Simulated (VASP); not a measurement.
# Ba2BiSb2: Sb into a neighbouring Sb vacancy, part 4 of 4

Wanted: the minimum-energy path in Ba2BiSb2 for this move: Sb into a neighbouring Sb vacancy. The start is a cell from a database of measured crystal structures.

VASP 6.6.1; LDA; plane waves and PAW (Bi, Ba_sv, Sb).

So far. Step 3 (Relax the start): The run ended after 10 ionic steps, 0.057 eV below its first step, once the forces on the free atoms met EDIFFG = -0.05. Step 4 (Relax the end): The run ended after 10 ionic steps, 0.057 eV below its first step, once the forces on the free atoms met EDIFFG = -0.05.

### 5. Nudged elastic band

Images on a straight line between the ends relax across the path, while springs keep them spaced along it.

Contents of INCAR:

```
SYSTEM = Ba8Bi4Sb7
PREC = Normal
ENCUT = 280
EDIFF = 1E-05
NELM = 120
ISMEAR = 1
SIGMA = 0.15
LREAL = Auto
ALGO = Fast
GGA = CA
NBANDS = 86
LWAVE = .FALSE.
LCHARG = .FALSE.
LASPH = .TRUE.
IMAGES = 3
SPRING = -5
IBRION = 3
POTIM = 0.15
NSW = 60
EDIFFG = -0.05
ISYM = 0
ISIF = 0
SMASS = 1
```

Contents of POSCAR:

```
Ba8Bi4Sb7
1.0
    0.0000000000      0.0000000000      9.8907943628
    4.7160678658     -7.4546261792      0.0000000000
    4.7160678658      7.4546261792     -9.8907943628
Bi Ba Sb
4 8 7
Direct
    0.9989670754      0.9962588875      0.9984990274
    0.9963223632      0.0048534564      0.4958189852
    0.5005086687      0.4991251545      0.0003279579
    0.5020042588      0.5067616353      0.5022667197
    0.5321610375      0.2506587591      0.2501315828
    0.5358799512      0.2507318815      0.7558161349
    0.0286909452      0.7435606419      0.2479434828
    0.0278164777      0.7507432495      0.7503311227
    0.4693907278      0.7437813517      0.2487201466
    0.4719950059      0.7493888808      0.7492974166
    0.9677386369      0.2494657296      0.2491477861
    0.9760953482      0.2508812180      0.7560664741
    0.3987179520      0.1012861516      0.8987480519
    0.9000658371      0.6019840137      0.3993382046
    0.8973902691      0.6013699896      0.8967616204
    0.5992348644      0.8970086266      0.0994050630
    0.5879315448      0.9095569140      0.5886554182
    0.1069074784      0.3915962277      0.1065039331
    0.1017951543      0.4005105718      0.6020532805
```

Contents of KPOINTS:

```
Automatic mesh
0
Gamma
3 3 3
0 0 0
```

Contents of 00/POSCAR:

```
Ba8Bi4Sb7
1.0
    0.0000000000      0.0000000000      9.8907943628
    4.7160678658     -7.4546261792      0.0000000000
    4.7160678658      7.4546261792     -9.8907943628
Bi Ba Sb
4 8 7
Direct
    0.9989670754      0.9962588875      0.9984990274
    0.9963223632      0.0048534564      0.4958189852
    0.5005086687      0.4991251545      0.0003279579
    0.5020042588      0.5067616353      0.5022667197
    0.5321610375      0.2506587591      0.2501315828
    0.5358799512      0.2507318815      0.7558161349
    0.0286909452      0.7435606419      0.2479434828
    0.0278164777      0.7507432495      0.7503311227
    0.4693907278      0.7437813517      0.2487201466
    0.4719950059      0.7493888808      0.7492974166
    0.9677386369      0.2494657296      0.2491477861
    0.9760953482      0.2508812180      0.7560664741
    0.3987179520      0.1012861516      0.8987480519
    0.9000658371      0.6019840137      0.3993382046
    0.8973902691      0.6013699896      0.8967616204
    0.5992348644      0.8970086266      0.0994050630
    0.5879315448      0.9095569140      0.5886554182
    0.1069074784      0.3915962277      0.1065039331
    0.1017951543      0.4005105718      0.6020532805
```

Contents of 01/POSCAR:

```
Ba8Bi4Sb7
1.0
    0.0000000000      0.0000000000      9.8907943628
    4.7160678658     -7.4546261792      0.0000000000
    4.7160678658      7.4546261792     -9.8907943628
Bi Ba Sb
4 8 7
Direct
    0.9987495560      0.9980013677      0.9987068468
    0.9982954084      0.0027602574      0.4980703549
    0.5002090644      0.4997524742      0.0003111421
    0.5009737837      0.5036705464      0.5013603416
    0.5308902598      0.2505688402      0.2500105023
    0.5348538452      0.2520098370      0.7549773718
    0.0276441154      0.7450941044      0.2473190850
    0.0287980478      0.7504728449      0.7504485085
    0.4681778231      0.7450976060      0.2478224665
    0.4707234945      0.7493450295      0.7495844854
    0.9686034650      0.2496588723      0.2493418935
    0.9748943614      0.2521095134      0.7551892065
    0.3989089483      0.1016207516      0.8990582749
    0.8996324583      0.6016048856      0.3992063024
    0.8962484855      0.6032141043      0.8960770319
    0.5995157161      0.8976824917      0.0999577592
    0.5427916346      0.9554261734      0.5435903132
    0.1058620054      0.3933193202      0.1056540587
    0.1014597014      0.4000206537      0.6020424907
```

Contents of 02/POSCAR:

```
Ba8Bi4Sb7
1.0
    0.0000000000      0.0000000000      9.8907943628
    4.7160678658     -7.4546261792      0.0000000000
    4.7160678658      7.4546261792     -9.8907943628
Bi Ba Sb
4 8 7
Direct
    0.9985320367      0.9997438478      0.9989146662
    1.0002684536      0.0006670584      0.5003217246
    0.4999094600      0.5003797938      0.0002943263
    0.4999433086      0.5005794576      0.5004539636
    0.5296194822      0.2504789212      0.2498894218
    0.5338277391      0.2532877925      0.7541386087
    0.0265972856      0.7466275669      0.2466946872
    0.0297796180      0.7502024403      0.7505658942
    0.4669649184      0.7464138603      0.2469247864
    0.4694519830      0.7493011782      0.7498715541
    0.9694682932      0.2498520150      0.2495360008
    0.9736933746      0.2533378088      0.7543119389
    0.3990999445      0.1019553516      0.8993684979
    0.8991990796      0.6012257576      0.3990744002
    0.8951067019      0.6050582190      0.8953924434
    0.5997965677      0.8983563568      0.1005104553
    0.4976517245      1.0012954328      0.4985252082
    0.1048165325      0.3950424128      0.1048041842
    0.1011242484      0.3995307355      0.6020317010
```

Contents of 03/POSCAR:

```
Ba8Bi4Sb7
1.0
    0.0000000000      0.0000000000      9.8907943628
    4.7160678658     -7.4546261792      0.0000000000
    4.7160678658      7.4546261792     -9.8907943628
Bi Ba Sb
4 8 7
Direct
    0.9983145174      1.0014863280      0.9991224856
    1.0022414988     -0.0014261406      0.5025730944
    0.4996098557      0.5010071134      0.0002775105
    0.4989128335      0.4974883687      0.4995475856
    0.5283487045      0.2503890022      0.2497683412
    0.5328016330      0.2545657480      0.7532998457
    0.0255504559      0.7481610294      0.2460702894
    0.0307611882      0.7499320357      0.7506832800
    0.4657520137      0.7477301146      0.2460271062
    0.4681804716      0.7492573268      0.7501586228
    0.9703331213      0.2500451578      0.2497301082
    0.9724923878      0.2545661043      0.7534346713
    0.3992909408      0.1022899516      0.8996787209
    0.8987657008      0.6008466295      0.3989424981
    0.8939649183      0.6069023338      0.8947078548
    0.6000774194      0.8990302219      0.1010631514
    0.4525118144      1.0471646921      0.4534601032
    0.1037710596      0.3967655053      0.1039543098
    0.1007887955      0.3990408174      0.6020209112
```

Contents of 04/POSCAR:

```
Ba8Bi4Sb7
1.0
    0.0000000000      0.0000000000      9.8907943628
    4.7160678658     -7.4546261792      0.0000000000
    4.7160678658      7.4546261792     -9.8907943628
Bi Ba Sb
4 8 7
Direct
    0.9980969980      1.0032288082      0.9993303050
    1.0042145440     -0.0035193396      0.5048244641
    0.4993102514      0.5016344331      0.0002606947
    0.4978823584      0.4943972798      0.4986412075
    0.5270779268      0.2502990833      0.2496472607
    0.5317755270      0.2558437035      0.7524610826
    0.0245036261      0.7496944919      0.2454458916
    0.0317427583      0.7496616311      0.7508006658
    0.4645391090      0.7490463689      0.2451294261
    0.4669089602      0.7492134755      0.7504456916
    0.9711979494      0.2502383005      0.2499242156
    0.9712914010      0.2557943997      0.7525574037
    0.3994819371      0.1026245516      0.8999889439
    0.8983323220      0.6004675014      0.3988105959
    0.8928231347      0.6087464485      0.8940232663
    0.6003582711      0.8997040870      0.1016158476
    0.4073719042      1.0930339515      0.4083949982
    0.1027255866      0.3984885978      0.1031044353
    0.1004533426      0.3985508993      0.6020101215
```

PAW data sets: Bi, Ba_sv and Sb (LDA family, release 64).

The run is started by

```console
> mpirun -np 3 vasp_std
```

The log of the run:

```text
[banner, memory and clock lines left out]
running    3 mpi-ranks, on    1 nodes
 each image running on    1 cores
[...]
01/POSCAR found :  3 types and      19 ions
 LDA part: xc-table for (Slater(with rela. corr.)+CA(PZ))
 , standard interpolation
[...]
00/POSCAR found :  3 types and      19 ions
[...]
04/POSCAR found :  3 types and      19 ions
 POSCAR, INCAR and KPOINTS ok, starting setup
[...]
entering main loop
       N       E                     dE             d eps       ncg     rms          rms(c)
DAV:   1     0.744680321299E+03    0.74468E+03   -0.36892E+04  2416   0.796E+02
DAV:   2    -0.584414196596E+01   -0.75052E+03   -0.73122E+03  3022   0.208E+02
DAV:   3    -0.837446912158E+02   -0.77901E+02   -0.77077E+02  3088   0.692E+01
DAV:   4    -0.870249234383E+02   -0.32802E+01   -0.32716E+01  3608   0.137E+01
[...]
RMM:   9    -0.859370118892E+02   -0.32007E-02   -0.71264E-02  3846   0.480E-01    0.388E-01
RMM:  10    -0.859369860931E+02    0.25796E-04   -0.12906E-02  3685   0.192E-01    0.215E-01
RMM:  11    -0.859371555824E+02   -0.16949E-03   -0.51152E-03  3450   0.128E-01    0.395E-02
WARNING in EDDRMM: call to ZHEGV failed, returncode =   6  3     62
RMM:  12    -0.859372145149E+02   -0.58932E-04   -0.20687E-03  3786   0.752E-02    0.302E-02
WARNING in EDDRMM: call to ZHEGV failed, returncode =   6  3     62
RMM:  13    -0.859372730474E+02   -0.58532E-04   -0.76184E-04  3490   0.459E-02    0.167E-02
RMM:  14    -0.859373042115E+02   -0.31164E-04   -0.33122E-04  2983   0.278E-02    0.109E-02
WARNING in EDDRMM: call to ZHEGV failed, returncode =   6  3     59
RMM:  15    -0.859373120548E+02   -0.78433E-05   -0.11929E-04  2816   0.189E-02    0.293E-03
WARNING in EDDRMM: call to ZHEGV failed, returncode =   6  3     39
RMM:  16    -0.859373173423E+02   -0.52874E-05   -0.59728E-05  2341   0.122E-02
   1 F= -.85937317E+02 E0= -.85937086E+02  d E =-.859373E+02
[... from here on, the cycles between the ionic steps are left out ...]
   2 F= -.85945932E+02 E0= -.85945638E+02  d E =-.861425E-02
[...]
WARNING in EDDRMM: call to ZHEGV failed, returncode =   6  3     59
WARNING in EDDRMM: call to ZHEGV failed, returncode =   6  3     55
[...]
WARNING in EDDRMM: call to ZHEGV failed, returncode =   6  3     58
   6 F= -.85982644E+02 E0= -.85982116E+02  d E =-.773490E-02
  11 F= -.86010867E+02 E0= -.86010334E+02  d E =-.465498E-02
  16 F= -.86029700E+02 E0= -.86029214E+02  d E =-.330354E-02
  21 F= -.86043685E+02 E0= -.86043213E+02  d E =-.248551E-02
  26 F= -.86054464E+02 E0= -.86053998E+02  d E =-.192584E-02
  31 F= -.86062743E+02 E0= -.86062290E+02  d E =-.147005E-02
  36 F= -.86069070E+02 E0= -.86068642E+02  d E =-.114324E-02
  41 F= -.86074041E+02 E0= -.86073639E+02  d E =-.922190E-03
  46 F= -.86077966E+02 E0= -.86077583E+02  d E =-.691639E-03
  51 F= -.86080835E+02 E0= -.86080454E+02  d E =-.513693E-03
  56 F= -.86083054E+02 E0= -.86082655E+02  d E =-.400831E-03
  59 F= -.86084190E+02 E0= -.86083789E+02  d E =-.371545E-03
  60 F= -.86084549E+02 E0= -.86084149E+02  d E =-.358795E-03
damped:  g(F)=  0.454E-03 g(S)=  0.000E+00 dE (1.order)=-0.918E-03
```

Elapsed: 37 min, on 3 MPI ranks of Intel Xeon 6975P-C (Granite Rapids), shared host; peak memory 1 GiB.

From OUTCAR (step 5):

```text
  tangential force (eV/A)        -0.299187
  left and right image   0.758717  0.759174 A

  tangential force (eV/A)        -0.298263
  left and right image   0.759829  0.760259 A

 k-point     1 :       0.0000    0.0000    0.0000
  band No.  band energies     occupation
    ...
     64       3.5367      2.00000
     65       3.5790      2.00000
     66       3.8398      2.00020
     67       3.9434      2.00553
     68       4.2087      1.76747
     69       4.4407     -0.05439
     70       4.5964     -0.01314
     71       4.7720     -0.00005
     72       5.0651     -0.00000
     73       5.0826     -0.00000
    ...

 POSITION                                       TOTAL-FORCE (eV/Angst)
 -----------------------------------------------------------------------------------
      9.41979     -0.04236     -0.00394        -0.002445     -0.014166      0.001095
      2.35919      3.66633      4.94253         0.001107     -0.040022      0.000837
      2.35888     -3.71996      4.94265        -0.001266     -0.010530     -0.000558
      4.73052     -0.04707     -0.00203         0.005932     -0.014853     -0.000634
      2.35888      0.09477      2.71842        -0.000626     -0.026945      0.020077
      4.82158      3.70359     -2.17171        -0.013107     -0.011968      0.005236
      4.61396     -3.75229     -2.17290         0.008649     -0.010573      0.005104
      7.07538     -0.21058     -7.21293         0.000881     -0.014070      0.008716
      4.61384     -3.75130      2.16461         0.008364     -0.012667     -0.004714
      7.07485     -0.20881     -2.68363        -0.002796     -0.015543     -0.010266
      2.36048      0.09711      7.16710        -0.001212     -0.028139     -0.021464
      4.82034      3.70462      2.16724        -0.011764     -0.011628     -0.005825
      4.77849      5.94722     -4.94319        -0.005614     -0.015210      0.001144
      4.65674     -1.51389      4.93881        -0.001486     -0.019234     -0.001724
[...]
-----------------------------------------------------------------------------------
    total drift:                               -0.008670      0.023647     -0.000453

  FREE ENERGIE OF THE ION-ELECTRON SYSTEM (eV)
  ---------------------------------------------------
  free  energy   TOTEN  =       -86.0845490926 eV

  energy  without entropy=      -86.0833485120  energy(sigma->0) =      -86.08414890

  tangential force (eV/A)        -0.298977
  left and right image   0.760928  0.761334 A

[... 5 parts as in an earlier step ...]

[... 10 further parts left out ...]
[key lines of the parts left out:]
E-fermi :   4.2875
```

The band used up its steps before its forces met the threshold, so no barrier is taken from it.

### 6. Outcome

- result: none

In words: The session ends without its result: «nudged elastic band» used up its steps.

### Converging the band

The elastic band in step 5 stopped after 60 ionic steps without meeting its force threshold of 0.05 eV/Å, because NSW = 60 allowed no more. The sign is a missing line: its log doesn't end with «reached required accuracy». So its path isn't yet the one of least energy.

The new tries, beside the failed run:

| run | outcome | wall time |
| --- | --- | --- |
| first run | not converged after 60 ionic steps | 37 min |
| more ionic steps | converged after 61 ionic steps | 18 min |

The first run was on 3 MPI ranks of Intel Xeon 6975P-C (Granite Rapids), shared host. The rerun used another build of VASP 6.6.1, on 15 MPI ranks of AMD EPYC (Zen 3) in a virtual machine, shared host. The input that worked differs from the first in these lines:

```diff
-NSW = 60
+NSW = 300
+KPAR = 5
```

KPAR shares the k points among the ranks. Started by `mpirun -np 15 vasp_std`, it ends with:

```text
DAV:   1    -0.860848653168E+02   -0.32159E-03   -0.10221E-02  2496   0.244E-01    0.213E-02
RMM:   2    -0.860848917806E+02   -0.26464E-04   -0.33955E-04  2407   0.518E-02    0.788E-03
RMM:   3    -0.860848969586E+02   -0.51780E-05   -0.65455E-05  2355   0.197E-02
  61 F= -.86084897E+02 E0= -.86084499E+02  d E =-.347866E-03
damped:  g(F)=  0.435E-03 g(S)=  0.000E+00 dE (1.order)=-0.879E-03
 reached required accuracy - stopping structural energy minimisation
```

The images between the ends now lie at +0.097, +0.271 and +0.085 eV from the start, where the unfinished band had +0.097, +0.271 and +0.085 eV.

[Lines on the potential files, build, host, timing and source positions are cut from VASP's logs without a mark.]

[Logs are printed without paths, hosts, clocks, repeated set-up lines and the standing remarks that a program may print on its own settings, such as how far it seeks lower states.]

[Hosts, paths, dates, database ids (printed as entryN), source tags and the programs' standing remarks are cut or masked in the printed files.]

[Runs that stopped without an error message from VASP are left out.]
